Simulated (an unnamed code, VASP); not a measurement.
# Cross-check of CdSe (Cadmoselite) between VASP and the unnamed code, part 2 of 3

One calculation is typed for both programs; each brings its own data sets. How far apart do they land? The cell is taken from a series of runs on this material, whose earlier steps may have relaxed, scaled, displaced or heated it; both programs get it as it stands.

VASP 6.6.1 and the unnamed code.

So far: The starting structure; VASP: zone-centre phonons, LDA.

## (2) VASP: zone-centre phonons, LDA (continued)

Level of this step: LDA; plane waves and PAW (Se, Cd) (VASP).

OUTCAR, selected parts (step 2):

```text
ion  position               nearest neighbor table
   1  0.333  0.667  0.380-   4 2.60   4 2.60   4 2.60   3 2.61
   2  0.667  0.333  0.880-   3 2.60   3 2.60   3 2.60   4 2.61
   3  0.333  0.667  0.005-   2 2.60   2 2.60   2 2.60   1 2.61
   4  0.667  0.333  0.505-   1 2.60   1 2.60   1 2.60   2 2.61

  LATTYP: Found a hexagonal cell.
 ALAT       =     4.2476882192
 C/A-ratio  =     1.6340754270

 Subroutine GETGRP returns: Found 12 space group operations
 (whereof  6 operations were pure point group operations)

The static configuration has the point symmetry C_3v.
 The point group associated with its full space group is C_6v.

 Found     56 irreducible k-points:

   k-points           NKPTS =     56   k-points in BZ     NKDIM =     56   number of bands    NBANDS=     24

   dimension x,y,z NGX =    32 NGY =   32 NGZ =   54
   dimension x,y,z NGXF=    64 NGYF=   64 NGZF=  108

   ENCUT  =  500.0 eV  36.75 Ry    6.06 a.u.   7.74  7.74 12.66*2*pi/ulx,y,z

   NELECT =      36.0000    total number of electrons

 k-points in reciprocal lattice and weights: Automatic mesh
   0.00000000  0.00000000  0.00000000       0.001
   0.10000000 -0.00000000  0.00000000       0.009
   0.20000000 -0.00000000  0.00000000       0.009
   0.30000000 -0.00000000  0.00000000       0.009
   0.40000000  0.00000000  0.00000000       0.009
   0.50000000 -0.00000000  0.00000000       0.004
   0.10000000  0.10000000  0.00000000       0.009
   0.20000000  0.10000000  0.00000000       0.017
   0.30000000  0.10000000  0.00000000       0.017
[...]
0.40000000  0.20000000  0.42857143       0.017
   0.30000000  0.30000000  0.42857143       0.017

 average (electrostatic) potential at core
       1 -62.4863       2 -62.4863       3 -40.5077       4 -40.5077

 POSITION                                       TOTAL-FORCE (eV/Angst)
 -----------------------------------------------------------------------------------
     -0.00000      2.45240      2.63891         0.000000     -0.000000     -0.002290
      2.12384      1.22620      6.10943        -0.000000      0.000000     -0.002290
     -0.00000      2.45240      0.03339        -0.000000      0.000000      0.002290
      2.12384      1.22620      3.50391         0.000000      0.000000      0.002290
 -----------------------------------------------------------------------------------
    total drift:                                0.000000     -0.000000     -0.000186

 MACROSCOPIC STATIC DIELECTRIC TENSOR (including local field effects in DFT)
 ------------------------------------------------------
          10.360804    -0.000000     0.000000
           0.000000    10.360804     0.000000
           0.000000     0.000000     9.675983
 ------------------------------------------------------

 PIEZOELECTRIC TENSOR (including local field effects)  for field in x, y, z        (C/m^2)
          XX          YY          ZZ          XY          YZ          ZX
  --------------------------------------------------------------------------------
  x    -0.00000     0.00000     0.00000     0.00000     0.00000     0.37190
  y    -0.00000     0.00000     0.00000    -0.00000     0.37190     0.00000
  z     0.34873     0.34873    -0.73099     0.00000     0.00000     0.00000

 BORN EFFECTIVE CHARGES (including local field effects) (in |e|, cummulative output)
 ---------------------------------------------------------------------------------
 ion    1
    1    -2.14218     0.00000    -0.00000
    2    -0.00000    -2.14218     0.00000
    3     0.00000     0.00000    -2.25574
 ion    2
    1    -2.14218     0.00000     0.00000
    2     0.00000    -2.14218     0.00000
    3     0.00000    -0.00000    -2.25574
 ion    3
    1     2.14218     0.00000     0.00000
    2     0.00000     2.14218     0.00000
    3     0.00000     0.00000     2.25574
 ion    4
    1     2.14218     0.00000    -0.00000
    2    -0.00000     2.14218    -0.00000
    3    -0.00000     0.00000     2.25574

 Eigenvectors and eigenvalues of the dynamical matrix
 ----------------------------------------------------

   1 f  =    5.836181 THz    36.669810 2PiTHz  194.674060 cm-1    24.136496 meV
             X         Y         Z           dx          dy          dz
     -0.000000  2.452404  2.638909     0.000000   -0.000000    0.648566
      2.123844  1.226202  6.109430    -0.000000    0.000000   -0.648566
     -0.000000  2.452404  0.033393    -0.000000    0.000000   -0.281713
      2.123844  1.226202  3.503914    -0.000000    0.000000    0.281713

   2 f  =    5.515883 THz    34.657314 2PiTHz  183.990049 cm-1    22.811848 meV
             X         Y         Z           dx          dy          dz
     -0.000000  2.452404  2.638909    -0.000005    0.566319    0.000000
      2.123844  1.226202  6.109430     0.000005   -0.566319   -0.000000
     -0.000000  2.452404  0.033393    -0.000003    0.423418    0.000000
      2.123844  1.226202  3.503914     0.000003   -0.423418   -0.000000

   3 f  =    5.515883 THz    34.657314 2PiTHz  183.990049 cm-1    22.811848 meV
             X         Y         Z           dx          dy          dz
     -0.000000  2.452404  2.638909     0.566319    0.000005   -0.000000
      2.123844  1.226202  6.109430    -0.566319   -0.000005    0.000000
     -0.000000  2.452404  0.033393     0.423418    0.000003    0.000000
      2.123844  1.226202  3.503914    -0.423418   -0.000003    0.000000

   4 f  =    5.420184 THz    34.056023 2PiTHz  180.797891 cm-1    22.416072 meV
             X         Y         Z           dx          dy          dz
     -0.000000  2.452404  2.638909    -0.000012    0.541855    0.000000
      2.123844  1.226202  6.109430    -0.000012    0.541855   -0.000000
     -0.000000  2.452404  0.033393     0.000010   -0.454305    0.000000
      2.123844  1.226202  3.503914     0.000010   -0.454305   -0.000000

   5 f  =    5.420184 THz    34.056023 2PiTHz  180.797891 cm-1    22.416072 meV
             X         Y         Z           dx          dy          dz
     -0.000000  2.452404  2.638909     0.541855    0.000012   -0.000000
      2.123844  1.226202  6.109430     0.541855    0.000012    0.000000
     -0.000000  2.452404  0.033393    -0.454305   -0.000010    0.000000
      2.123844  1.226202  3.503914    -0.454305   -0.000010    0.000000

   6 f  =    5.300795 THz    33.305875 2PiTHz  176.815475 cm-1    21.922315 meV
             X         Y         Z           dx          dy          dz
     -0.000000  2.452404  2.638909     0.000000   -0.000000    0.541683
      2.123844  1.226202  6.109430    -0.000000    0.000000    0.541683
     -0.000000  2.452404  0.033393    -0.000000   -0.000000   -0.454510
      2.123844  1.226202  3.503914    -0.000000   -0.000000   -0.454510

   7 f  =    3.778641 THz    23.741904 2PiTHz  126.041910 cm-1    15.627198 meV
             X         Y         Z           dx          dy          dz
     -0.000000  2.452404  2.638909     0.000000    0.000000   -0.281713
      2.123844  1.226202  6.109430    -0.000000    0.000000    0.281713
     -0.000000  2.452404  0.033393    -0.000000   -0.000000   -0.648566
      2.123844  1.226202  3.503914     0.000000   -0.000000    0.648566

   8 f  =    0.960205 THz     6.033148 2PiTHz   32.029004 cm-1     3.971089 meV
             X         Y         Z           dx          dy          dz
     -0.000000  2.452404  2.638909     0.000280    0.423418   -0.000000
      2.123844  1.226202  6.109430    -0.000280   -0.423418   -0.000000
     -0.000000  2.452404  0.033393    -0.000374   -0.566319   -0.000000
      2.123844  1.226202  3.503914     0.000374    0.566319   -0.000000

   9 f  =    0.960205 THz     6.033148 2PiTHz   32.029004 cm-1     3.971089 meV
             X         Y         Z           dx          dy          dz
     -0.000000  2.452404  2.638909     0.423418   -0.000280   -0.000000
      2.123844  1.226202  6.109430    -0.423418    0.000280   -0.000000
     -0.000000  2.452404  0.033393    -0.566319    0.000374   -0.000000
      2.123844  1.226202  3.503914     0.566319   -0.000374   -0.000000

  10 f/i=    0.001018 THz     0.006397 2PiTHz    0.033960 cm-1     0.004210 meV
             X         Y         Z           dx          dy          dz
     -0.000000  2.452404  2.638909    -0.339322    0.302082    0.000000
      2.123844  1.226202  6.109430    -0.339322    0.302082    0.000000
     -0.000000  2.452404  0.033393    -0.404713    0.360297    0.000000
      2.123844  1.226202  3.503914    -0.404713    0.360297    0.000000

  11 f/i=    0.001018 THz     0.006397 2PiTHz    0.033960 cm-1     0.004210 meV
             X         Y         Z           dx          dy          dz
     -0.000000  2.452404  2.638909    -0.302082   -0.339322    0.000000
      2.123844  1.226202  6.109430    -0.302082   -0.339322    0.000000
     -0.000000  2.452404  0.033393    -0.360297   -0.404713    0.000000
      2.123844  1.226202  3.503914    -0.360297   -0.404713    0.000000

  12 f/i=    0.002998 THz     0.018839 2PiTHz    0.100016 cm-1     0.012400 meV
             X         Y         Z           dx          dy          dz
     -0.000000  2.452404  2.638909     0.000000    0.000000    0.454510
      2.123844  1.226202  6.109430     0.000000    0.000000    0.454510
     -0.000000  2.452404  0.033393     0.000000    0.000000    0.541683
      2.123844  1.226202  3.503914     0.000000    0.000000    0.541683

 MACROSCOPIC STATIC DIELECTRIC TENSOR IONIC CONTRIBUTION
 ------------------------------------------------------
           2.746326    -0.000000    -0.000000
          -0.000000     2.746326    -0.000000
          -0.000000    -0.000000     3.183497
 ------------------------------------------------------

 ELASTIC MODULI CONTR FROM IONIC RELAXATION (kBar)
 Direction    XX          YY          ZZ          XY          YZ          ZX
 --------------------------------------------------------------------------------
 XX        -337.4036    131.4505    196.6583     -0.0000      0.0000      0.0000
 YY         131.4505   -337.4036    196.6583      0.0000     -0.0000     -0.0000
 ZZ         196.6583    196.6583   -375.5661      0.0000     -0.0000     -0.0000
 XY          -0.0000      0.0000      0.0000   -234.4271     -0.0000      0.0000
 YZ          -0.0000      0.0000     -0.0000     -0.0000    -95.5838      0.0000
 ZX           0.0000     -0.0000     -0.0000      0.0000      0.0000   -102.3740
 --------------------------------------------------------------------------------

 PIEZOELECTRIC TENSOR IONIC CONTR  for field in x, y, z        (C/m^2)
          XX          YY          ZZ          XY          YZ          ZX
  --------------------------------------------------------------------------------
  x     0.00000    -0.00000    -0.00000     0.00000     0.00000    -0.49893
  y    -0.00000     0.00000    -0.00000    -0.00000    -0.48210     0.00000
  z    -0.53876    -0.53876     1.02889    -0.00000     0.00000     0.00000
```

## Correction: too coarse a k mesh for the dielectric tensor

The dielectric tensor of VASP's phonon run of CdSe at LDA comes from a 10×10×7 mesh. It converges far more slowly with the k mesh than the energy does, because the transitions with the least energy weigh most and often lie in a small part of the zone. VASP doesn't warn of that, so only denser meshes can show it.

The rerun has a denser mesh (without the modes, to save time). Changes to INCAR:

```diff
-IBRION = 8
-KPAR = 2
```

KPOINTS:

```
Automatic mesh
0
Gamma
30 30 21
0 0 0
```

Before and after:

| run | k mesh | ε∞ xx | ε∞ zz | Born charge xx of the first Se (e) | Born charge xx of the first Cd (e) |
| --- | --- | --- | --- | --- | --- |
| first run | 10×10×7 | 10.361 | 9.676 | -2.142 | 2.142 |
| the same again | 10×10×7 | 10.361 | 9.676 | -2.142 | 2.142 |
| test | 15×15×11 | 8.539 | 8.339 | -2.109 | 2.109 |
| test | 20×20×14 | 8.187 | 8.125 | -2.103 | 2.103 |
| rerun | 30×30×21 | 8.041 | 8.049 | -2.101 | 2.101 |

The series hasn't fully settled: in its last step ε∞ xx goes from 8.187 to 8.041 (-1.8 %), so the rerun's values aren't final. The first run was on 2 MPI ranks of Intel Xeon Platinum 8488C (Sapphire Rapids), shared host. The new runs used another build of VASP 6.6.1, and the rerun was on 8 MPI ranks of AMD EPYC (Zen 4) in a virtual machine, shared host.

ε∞ xx goes from 10.361 to 8.041 (-22.4 %) and ε∞ zz goes from 9.676 to 8.049 (-16.8 %). The new values replace the first ones. Whatever else rests on the first run is still printed as it gave it, and may be off too.

[end of part 2 of 3]

[Lines on the potential files, build, host, timing and source positions are cut from VASP's logs without a mark.]

[Logs are printed without paths, hosts, clocks, repeated set-up lines and the standing remarks that a program may print on its own settings, such as how far it seeks lower states.]

[Hosts, paths, dates, database ids (printed as entryN), source tags and the programs' standing remarks are cut or masked in the printed files.]
